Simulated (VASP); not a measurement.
# Vibrations of BiTeI at several levels of theory, part 2 of 3

Aim: the vibrations of BiTeI at the zone centre, at several levels of theory. The starting structure is a computed structure from the Materials Project.

VASP 6.6.1.

## 2. Modes with LDA (continued)

Level of this step: LDA; plane waves and PAW (Bi_d, I, Te) (VASP).

Parts of OUTCAR (step 2):

```text
ion  position               nearest neighbor table
   1  0.000  0.000  0.921-   3 3.01   3 3.01   3 3.01   2 3.24   2 3.24   2 3.24
   2  0.333  0.667  0.232-   1 3.24   1 3.24   1 3.24
   3  0.667  0.333  0.666-   1 3.01   1 3.01   1 3.01

  LATTYP: Found a hexagonal cell.
 ALAT       =     4.3032234047
 C/A-ratio  =     1.5522343062

 Subroutine GETGRP returns: Found  6 space group operations
 (whereof  6 operations were pure point group operations)

The static configuration has the point symmetry C_3v.

 Found     35 irreducible k-points:

   k-points           NKPTS =     35   k-points in BZ     NKDIM =     35   number of bands    NBANDS=     20

   dimension x,y,z NGX =    30 NGY =   30 NGZ =   48
   dimension x,y,z NGXF=    60 NGYF=   60 NGZF=   96

   ENCUT  =  450.0 eV  33.07 Ry    5.75 a.u.   7.44  7.44 11.55*2*pi/ulx,y,z

   NELECT =      28.0000    total number of electrons

 k-points in reciprocal lattice and weights: Automatic mesh
   0.00000000  0.00000000  0.00000000       0.004
   0.12500000 -0.00000000  0.00000000       0.023
   0.25000000 -0.00000000  0.00000000       0.023
   0.37500000 -0.00000000  0.00000000       0.023
   0.50000000 -0.00000000  0.00000000       0.012
   0.12500000  0.12500000  0.00000000       0.023
   0.25000000  0.12500000  0.00000000       0.047
   0.37500000  0.12500000  0.00000000       0.047
   0.25000000  0.25000000  0.00000000       0.023
[...]
0.25000000  0.25000000  0.50000000       0.023
   0.37500000  0.25000000  0.50000000       0.023

 average (electrostatic) potential at core
       1-106.0562       2 -91.2314       3 -89.7826

  Total        0.0029064      0.0029064      0.0027791     -0.0000000      0.0000000     -0.0000000
  in kB        0.0434711      0.0434711      0.0415671     -0.0000000      0.0000000     -0.0000000
  external PRESSURE =       0.0428364 kB  Pullay stress =       0.0000000 kB

  energy-cutoff  :      450.00
  volume of cell :      107.12
      direct lattice vectors                 reciprocal lattice vectors
     4.303223405  0.000000000  0.000000000     0.232383938  0.134166929  0.000000000
    -2.151611702  3.726700787  0.000000000     0.000000000  0.268333858  0.000000000
     0.000000000  0.000000000  6.679610996     0.000000000  0.000000000  0.149709317

 POSITION                                       TOTAL-FORCE (eV/Angst)
 -----------------------------------------------------------------------------------
      0.00000      0.00000      6.15214        -0.000000      0.000000     -0.000745
     -0.00000      2.48447      1.55051        -0.000000      0.000000      0.000453
      2.15161      1.24223      4.44957         0.000000     -0.000000      0.000292
 -----------------------------------------------------------------------------------
    total drift:                               -0.000000     -0.000000     -0.000287

 MACROSCOPIC STATIC DIELECTRIC TENSOR (including local field effects in DFT)
 ------------------------------------------------------
          15.767024    -0.000000    -0.000000
          -0.000000    15.767024     0.000000
          -0.000000     0.000000    11.688606
 ------------------------------------------------------

 PIEZOELECTRIC TENSOR (including local field effects)  for field in x, y, z        (C/m^2)
          XX          YY          ZZ          XY          YZ          ZX
  --------------------------------------------------------------------------------
  x     0.00000    -0.00000    -0.00000    -0.05919     0.00000    -0.10512
  y    -0.05919     0.05919     0.00000    -0.00000    -0.10512     0.00000
  z    -0.00650    -0.00650    -0.13075     0.00000     0.00000     0.00000

 BORN EFFECTIVE CHARGES (including local field effects) (in |e|, cummulative output)
 ---------------------------------------------------------------------------------
 ion    1
    1     5.53769    -0.00000     0.00000
    2    -0.00000     5.53769    -0.00000
    3     0.00000    -0.00000     1.94473
 ion    2
    1    -2.87110     0.00000     0.00000
    2     0.00000    -2.87110     0.00000
    3    -0.00000     0.00000    -2.08192
 ion    3
    1    -2.66659     0.00000    -0.00000
    2     0.00000    -2.66659     0.00000
    3     0.00000     0.00000     0.13719

 Eigenvectors and eigenvalues of the dynamical matrix
 ----------------------------------------------------

   1 f  =    4.564215 THz    28.677810 2PiTHz  152.245833 cm-1    18.876069 meV
             X         Y         Z           dx          dy          dz
      0.000000  0.000000  6.152137    -0.000000   -0.000000   -0.674311
     -0.000000  2.484467  1.550511    -0.000000   -0.000000    0.138541
      2.151612  1.242234  4.449568     0.000000    0.000000    0.725335

   2 f  =    3.300238 THz    20.736008 2PiTHz  110.084095 cm-1    13.648682 meV
             X         Y         Z           dx          dy          dz
      0.000000  0.000000  6.152137    -0.415767    0.235546    0.000000
     -0.000000  2.484467  1.550511    -0.205542    0.116446    0.000000
      2.151612  1.242234  4.449568     0.736149   -0.417053   -0.000000

   3 f  =    3.300238 THz    20.736008 2PiTHz  110.084095 cm-1    13.648682 meV
             X         Y         Z           dx          dy          dz
      0.000000  0.000000  6.152137     0.235546    0.415767    0.000000
     -0.000000  2.484467  1.550511     0.116446    0.205542   -0.000000
      2.151612  1.242234  4.449568    -0.417053   -0.736149    0.000000

   4 f  =    2.923929 THz    18.371589 2PiTHz   97.531779 cm-1    12.092394 meV
             X         Y         Z           dx          dy          dz
      0.000000  0.000000  6.152137     0.000000    0.000000   -0.306497
     -0.000000  2.484467  1.550511     0.000000    0.000000    0.841133
      2.151612  1.242234  4.449568    -0.000000   -0.000000   -0.445595

   5 f  =    1.985569 THz    12.475701 2PiTHz   66.231466 cm-1     8.211652 meV
             X         Y         Z           dx          dy          dz
      0.000000  0.000000  6.152137    -0.494159    0.279961   -0.000000
     -0.000000  2.484467  1.550511     0.711592   -0.403145   -0.000000
      2.151612  1.242234  4.449568    -0.080409    0.045555   -0.000000

   6 f  =    1.985569 THz    12.475701 2PiTHz   66.231466 cm-1     8.211652 meV
             X         Y         Z           dx          dy          dz
      0.000000  0.000000  6.152137    -0.279961   -0.494159   -0.000000
     -0.000000  2.484467  1.550511     0.403145    0.711592   -0.000000
      2.151612  1.242234  4.449568    -0.045555   -0.080409   -0.000000

   7 f/i=    0.002015 THz     0.012660 2PiTHz    0.067210 cm-1     0.008333 meV
             X         Y         Z           dx          dy          dz
      0.000000  0.000000  6.152137    -0.000000    0.000000   -0.671837
     -0.000000  2.484467  1.550511    -0.000000    0.000000   -0.522783
      2.151612  1.242234  4.449568    -0.000000    0.000000   -0.524722

   8 f/i=    0.004200 THz     0.026389 2PiTHz    0.140098 cm-1     0.017370 meV
             X         Y         Z           dx          dy          dz
      0.000000  0.000000  6.152137     0.047569   -0.668448   -0.000000
     -0.000000  2.484467  1.550511     0.037245   -0.523371   -0.000000
      2.151612  1.242234  4.449568     0.037266   -0.523662   -0.000000

   9 f/i=    0.004200 THz     0.026389 2PiTHz    0.140098 cm-1     0.017370 meV
             X         Y         Z           dx          dy          dz
      0.000000  0.000000  6.152137     0.668448    0.047569   -0.000000
     -0.000000  2.484467  1.550511     0.523371    0.037245   -0.000000
      2.151612  1.242234  4.449568     0.523662    0.037266   -0.000000

 MACROSCOPIC STATIC DIELECTRIC TENSOR IONIC CONTRIBUTION
 ------------------------------------------------------
          21.034239    -0.000000     0.000000
          -0.000000    21.034239    -0.000000
           0.000000    -0.000000     2.201730
 ------------------------------------------------------

 ELASTIC MODULI CONTR FROM IONIC RELAXATION (kBar)
 Direction    XX          YY          ZZ          XY          YZ          ZX
 --------------------------------------------------------------------------------
 XX        -220.6555    -60.0283   -224.6283      0.0000    152.7214     -0.0000
 YY         -60.0283   -220.6555   -224.6283      0.0000   -152.7214      0.0000
 ZZ        -224.6283   -224.6283   -362.9255      0.0000     -0.0000      0.0000
 XY           0.0000      0.0000      0.0000    -80.3136      0.0000    153.0571
 YZ         152.7214   -152.7214     -0.0000      0.0000   -293.9674      0.0000
 ZX          -0.0000      0.0000      0.0000    153.0571      0.0000   -295.4211
 --------------------------------------------------------------------------------

 PIEZOELECTRIC TENSOR IONIC CONTR  for field in x, y, z        (C/m^2)
          XX          YY          ZZ          XY          YZ          ZX
  --------------------------------------------------------------------------------
  x     0.00000    -0.00000     0.00000    -0.09692     0.00000    -0.07817
  y    -0.09692     0.09692    -0.00000    -0.00000    -0.07232     0.00000
  z     0.30608     0.30608     0.55582    -0.00000     0.00000    -0.00000
```

Energies printed during the response cycles are not total energies of the cell.

LDA: the zone-centre modes are A1 (2) 152.2, E (2) 110.1, A1 (1) 97.5, E (1) 66.2 cm⁻¹.

## 3. Modes with LDA at the given cell

The atoms were first relaxed in the fixed cell, in a run that isn't shown.

Input file INCAR:

```
SYSTEM = BiTeI
PREC = Accurate
ENCUT = 450
EDIFF = 1E-08
NELM = 100
ISMEAR = 0
SIGMA = 0.03
LREAL = .FALSE.
ALGO = Normal
GGA = CA
NBANDS = 20
LORBIT = 11
LWAVE = .FALSE.
LCHARG = .FALSE.
KPAR = 2
IBRION = 8
LEPSILON = .TRUE.
ISIF = 2
```

Input file POSCAR:

```
BiTeI
1.0
    4.3956872641      0.0000000000      0.0000000000
   -2.1978436321      3.8067768378      0.0000000000
    0.0000000000      0.0000000000      7.2227183500
Bi I Te
1 1 1
Direct
    0.0000000000      0.0000000000      0.9230203955
    0.3333333333      0.6666666667      0.2045117012
    0.6666666667      0.3333333333      0.6917678933
```

Input file KPOINTS:

```
Automatic mesh
0
Gamma
8 8 4
0 0 0
```

PAW data sets: Bi_d, I and Te (LDA family, release 64).

On the command line:

```bash
mpirun -np 2 vasp_std
```

What it wrote:

```text
[... set-up lines as in an earlier step ...]
 entering main loop
       N       E                     dE             d eps       ncg     rms          rms(c)
DAV:   1     0.204105428866E+03    0.20411E+03   -0.10906E+04  1400   0.118E+03
DAV:   2     0.684003552537E+01   -0.19727E+03   -0.19076E+03  1596   0.290E+02
DAV:   3    -0.109392888118E+02   -0.17779E+02   -0.17571E+02  1740   0.976E+01
DAV:   4    -0.115048392888E+02   -0.56555E+00   -0.56509E+00  1852   0.197E+01
[...]
DAV:  12    -0.112957653077E+02   -0.21495E-06   -0.11434E-06  1736   0.648E-03    0.222E-03
DAV:  13    -0.112957653133E+02   -0.56075E-08   -0.14275E-07  1780   0.306E-03    0.946E-04
DAV:  14    -0.112957653175E+02   -0.42205E-08   -0.53475E-08  1612   0.144E-03
   1 F= -.11295765E+02 E0= -.11295765E+02  d E =-.299944E-14
 Linear response reoptimize wavefunctions to high precision
DAV:   1    -0.112957653179E+02   -0.38926E-09   -0.69663E-09  1592   0.487E-04
DAV:   2    -0.112957653180E+02   -0.72760E-10   -0.41251E-10   968   0.151E-04
 Linear response G [H, r] |phi>, progress :
  Direction:   1
[...]
RMM:  11    -0.478572099292E-01    0.77179E-08    0.40842E-09 11184   0.358E-05    0.304E-06
 first order change of Fermi-energy   0.31206E-04
 force on displaced ion       3 direction 1 :  -3.780  -0.000  -0.000
 Born effective charge ion    3 direction 1 :  -2.722  -0.000  -0.000
 Linear response progress:
  Degree of freedom:   6/  6
       N       E                     dE             d eps       ncg     rms          rms(c)
RMM:   1    -0.614628962411E-01   -0.61463E-01    0.38572E-02  3167   0.947E-01
RMM:   2    -0.603380795176E-01    0.11248E-02   -0.17092E-03  2420   0.200E-01    0.536E-02
RMM:   3    -0.602027901661E-01    0.13529E-03   -0.23542E-04  2784   0.917E-02    0.596E-02
RMM:   4    -0.601681912572E-01    0.34599E-04   -0.20259E-05  2772   0.268E-02    0.419E-02
[...]
RMM:  12    -0.601149504590E-01   -0.12550E-07   -0.23157E-08  2945   0.398E-05    0.804E-06
RMM:  13    -0.601149612775E-01   -0.10819E-07    0.32048E-09  2843   0.201E-05    0.442E-06
RMM:  14    -0.601149711865E-01   -0.99089E-08    0.16282E-08  2628   0.143E-05    0.117E-06
 first order change of Fermi-energy  -0.83448E+00
 force on displaced ion       3 direction 3 :   0.000   0.000  -5.754
 Born effective charge ion    3 direction 3 :   0.000   0.000  -0.091
 Born effective charges drift removed
 Linear response finished
```

Elapsed: 15 min, on 2 MPI ranks of Intel Xeon Platinum 8488C (Sapphire Rapids), shared host; peak memory 1.6 GiB.

Parts of OUTCAR (step 3):

```text
  Total       -1.2142186     -1.2142186     -0.9546089      0.0000000      0.0000000     -0.0000000
  in kB      -16.0961709    -16.0961709    -12.6546802      0.0000000      0.0000000     -0.0000000
  external PRESSURE =     -14.9490074 kB  Pullay stress =       0.0000000 kB

 POSITION                                       TOTAL-FORCE (eV/Angst)
 -----------------------------------------------------------------------------------
      0.00000      0.00000      6.66672         0.000000      0.000000      0.000882
     -0.00000      2.53785      1.47713        -0.000000      0.000000     -0.001454
      2.19784      1.26893      4.99644        -0.000000      0.000000      0.000572
 -----------------------------------------------------------------------------------
    total drift:                                0.000000      0.000000      0.000433

 MACROSCOPIC STATIC DIELECTRIC TENSOR (including local field effects in DFT)
 ------------------------------------------------------
          12.906252    -0.000000     0.000000
          -0.000000    12.906252     0.000000
           0.000000     0.000000     6.515058
 ------------------------------------------------------

 MACROSCOPIC STATIC DIELECTRIC TENSOR IONIC CONTRIBUTION
 ------------------------------------------------------
          20.057082    -0.000000     0.000000
          -0.000000    20.057082     0.000000
           0.000000     0.000000     0.649473
 ------------------------------------------------------

[... 1 part as in an earlier step ...]

[... 1 further part left out ...]
```

With LDA at the given cell the modes are A1 (2) 145.2, E (2) 105.8, A1 (1) 93.9, E (1) 62.9 cm⁻¹; the largest shift is -7.0 cm⁻¹, in A1 (2), from LDA.

## 4. Modes with PBEsol

PBEsol restores the gradient expansion of exchange and is tuned for the cells of solids. The cell comes from a relaxation at this level, not shown (111.93 Å³).

Changes to INCAR since step 3:

```diff
@@ -9,3 +9,3 @@
 ALGO = Normal
-GGA = CA
+GGA = PS
 NBANDS = 20
```

Input file POSCAR:

```
BiTeI
1.0
    4.3377887397      0.0000000000      0.0000000000
   -2.1688943699      3.7566352448      0.0000000000
    0.0000000000      0.0000000000      6.8690559925
Bi I Te
1 1 1
Direct
    0.0000000000      0.0000000000      0.9216342825
    0.3333333333      0.6666666667      0.2245114216
    0.6666666667      0.3333333333      0.6731542859
```

KPOINTS is that of step 3.

The projector-augmented-wave data sets are Bi_d, I and Te (PBE family, release 64).

On the command line:

```bash
mpirun -np 2 vasp_std
```

What it wrote:

```text
[banner, memory and clock lines left out]
running    2 mpi-ranks, on    1 nodes
[...]
|                                                                             |
|               ----> ADVICE to this user running VASP <----                  |
|                                                                             |
|     You enforced a specific xc type in the INCAR file but a different       |
|     [... a line on the potential file left out ...]
|     I HOPE YOU KNOW WHAT YOU ARE DOING!                                     |
|                                                                             |

 LDA part: xc-table for (Slater+PW92), standard interpolation
 POSCAR, INCAR and KPOINTS ok, starting setup
[...]
entering main loop
       N       E                     dE             d eps       ncg     rms          rms(c)
DAV:   1     0.205429212154E+03    0.20543E+03   -0.10982E+04  1400   0.121E+03
DAV:   2     0.759691786430E+01   -0.19783E+03   -0.19137E+03  1572   0.294E+02
[...]
RMM:  10    -0.464646624724E-01   -0.27303E-08    0.81149E-08 10314   0.783E-05    0.667E-06
 first order change of Fermi-energy   0.74998E-04
 force on displaced ion       3 direction 1 :  -3.933  -0.000   0.000
 Born effective charge ion    3 direction 1 :  -2.658  -0.001  -0.000
 Linear response progress:
  Degree of freedom:   6/  6
       N       E                     dE             d eps       ncg     rms          rms(c)
RMM:   1    -0.599974540561E-01   -0.59997E-01    0.40209E-02  3147   0.961E-01
RMM:   2    -0.585823572049E-01    0.14151E-02   -0.20265E-03  2497   0.214E-01    0.563E-02
RMM:   3    -0.584463877287E-01    0.13597E-03   -0.24057E-04  2769   0.890E-02    0.570E-02
RMM:   4    -0.584036882391E-01    0.42699E-04   -0.25662E-05  2757   0.305E-02    0.343E-02
[...]
RMM:  11    -0.583610208731E-01   -0.87711E-07   -0.17458E-07  2712   0.111E-04    0.165E-05
RMM:  12    -0.583610056264E-01    0.15247E-07   -0.19427E-07  2882   0.409E-05    0.156E-05
RMM:  13    -0.583610073278E-01   -0.17014E-08    0.14015E-08  2894   0.231E-05    0.392E-06
 first order change of Fermi-energy   0.28921E+00
 force on displaced ion       3 direction 3 :   0.000  -0.000  -6.318
 Born effective charge ion    3 direction 3 :   0.000   0.000   0.026
 Born effective charges drift removed
 Linear response finished
```

Wall time 13 min (2 MPI ranks); peak memory 1.6 GiB.

OUTCAR, selected parts (step 4):

```text
  Total       -0.0022164     -0.0022164      0.0020157      0.0000000     -0.0000000      0.0000000
  in kB       -0.0317247     -0.0317247      0.0288523      0.0000000     -0.0000000      0.0000000
  external PRESSURE =      -0.0115324 kB  Pullay stress =       0.0000000 kB

 POSITION                                       TOTAL-FORCE (eV/Angst)
 -----------------------------------------------------------------------------------
      0.00000      0.00000      6.33076         0.000000     -0.000000     -0.000173
     -0.00000      2.50442      1.54218        -0.000000     -0.000000     -0.001353
      2.16889      1.25221      4.62393         0.000000      0.000000      0.001525
 -----------------------------------------------------------------------------------
    total drift:                               -0.000000     -0.000000     -0.000095

 MACROSCOPIC STATIC DIELECTRIC TENSOR (including local field effects in DFT)
 ------------------------------------------------------
          14.298811    -0.000000     0.000000
          -0.000000    14.298811    -0.000000
           0.000000    -0.000000     9.476579
 ------------------------------------------------------

 MACROSCOPIC STATIC DIELECTRIC TENSOR IONIC CONTRIBUTION
 ------------------------------------------------------
          19.899521    -0.000000     0.000000
          -0.000000    19.899521    -0.000000
           0.000000    -0.000000     1.539932
 ------------------------------------------------------

[... 1 part as in an earlier step ...]

[... 1 further part left out ...]
```

With PBEsol the modes are A1 (2) 150.2, E (2) 108.2, A1 (1) 95.6, E (1) 64.5 cm⁻¹; the largest shift is -2.0 cm⁻¹, in A1 (2), from LDA.

## Rerun: too coarse a k mesh for the dielectric tensor

The dielectric tensor of the phonon run of BiTeI at LDA with ENCUT = 450, 35.71 Å³ of cell an atom, a 8×8×4 mesh and EDIFF = 1e-08 comes from a 8×8×4 mesh. It converges far more slowly with the k mesh than the energy does, because the transitions with the least energy weigh most and often lie in a small part of the zone. VASP doesn't warn of that, so only denser meshes can show it.

The rerun has a denser mesh (without the modes, to save time). Changes to INCAR:

```diff
-KPAR = 2
+KPAR = 16
-IBRION = 8
```

KPOINTS:

```
Automatic mesh
0
Gamma
16 16 8
0 0 0
```

KPAR shares the k points among the ranks. The runs of the test:

| run | k mesh | ε∞ xx | ε∞ zz | Born charge zz of the first Bi (e) | Born charge xx of the first Te (e) | wall time |
| --- | --- | --- | --- | --- | --- | --- |
| first run | 8×8×4 | 15.767 | 11.689 | 1.945 | -2.667 | 23 min |
| the same again | 8×8×4 | 15.767 | 11.689 | 1.945 | -2.667 | 4.5 min |
| test | 12×12×6 | 15.984 | 11.422 | 1.987 | -2.704 | 4.1 min |
| rerun | 16×16×8 | 16.062 | 11.394 | 1.988 | -2.712 | 8.3 min |

The last step of the series changes these results by at most 0.078 in ε∞ and 0.008 e, which is about how well the rerun is converged in this setting. The first run was on 2 MPI ranks of Intel Xeon Platinum 8488C (Sapphire Rapids), shared host. The new runs used another build of VASP 6.6.1, on 16 MPI ranks of AMD EPYC (Zen 4) in a virtual machine, shared host.

The same test was made on these other runs of the study:

| run | quantity | first | rerun | wall time, on various hosts |
| --- | --- | --- | --- | --- |
| LDA phonon run, first cell vector 4.396 Å (step 3), rerun on 16×16×8 | ε∞ xx | 12.906 | 12.813 | 15 min (2 ranks) → 17 min (16 ranks) |
|  | ε∞ zz | 6.515 | 6.487 |  |
| PBEsol phonon run, first cell vector 4.338 Å (step 4), rerun on 16×16×8 | ε∞ xx | 14.299 | 14.434 | 13 min (2 ranks) → 15 min (16 ranks) |
|  | ε∞ zz | 9.477 | 9.354 |  |

ε∞ zz goes from 11.689 to 11.394 (-2.5 %). The new values replace the first ones. Whatever else rests on the first run is still printed as it gave it, and may be off too.

(Continued in part 3 of 3.)

[Lines on the potential files, build, host, timing and source positions are cut from VASP's logs without a mark.]

[Logs are printed without paths, hosts, clocks, repeated set-up lines and the standing remarks that a program may print on its own settings, such as how far it seeks lower states.]

[Hosts, paths, dates, database ids (printed as entryN), source tags and the programs' standing remarks are cut or masked in the printed files.]
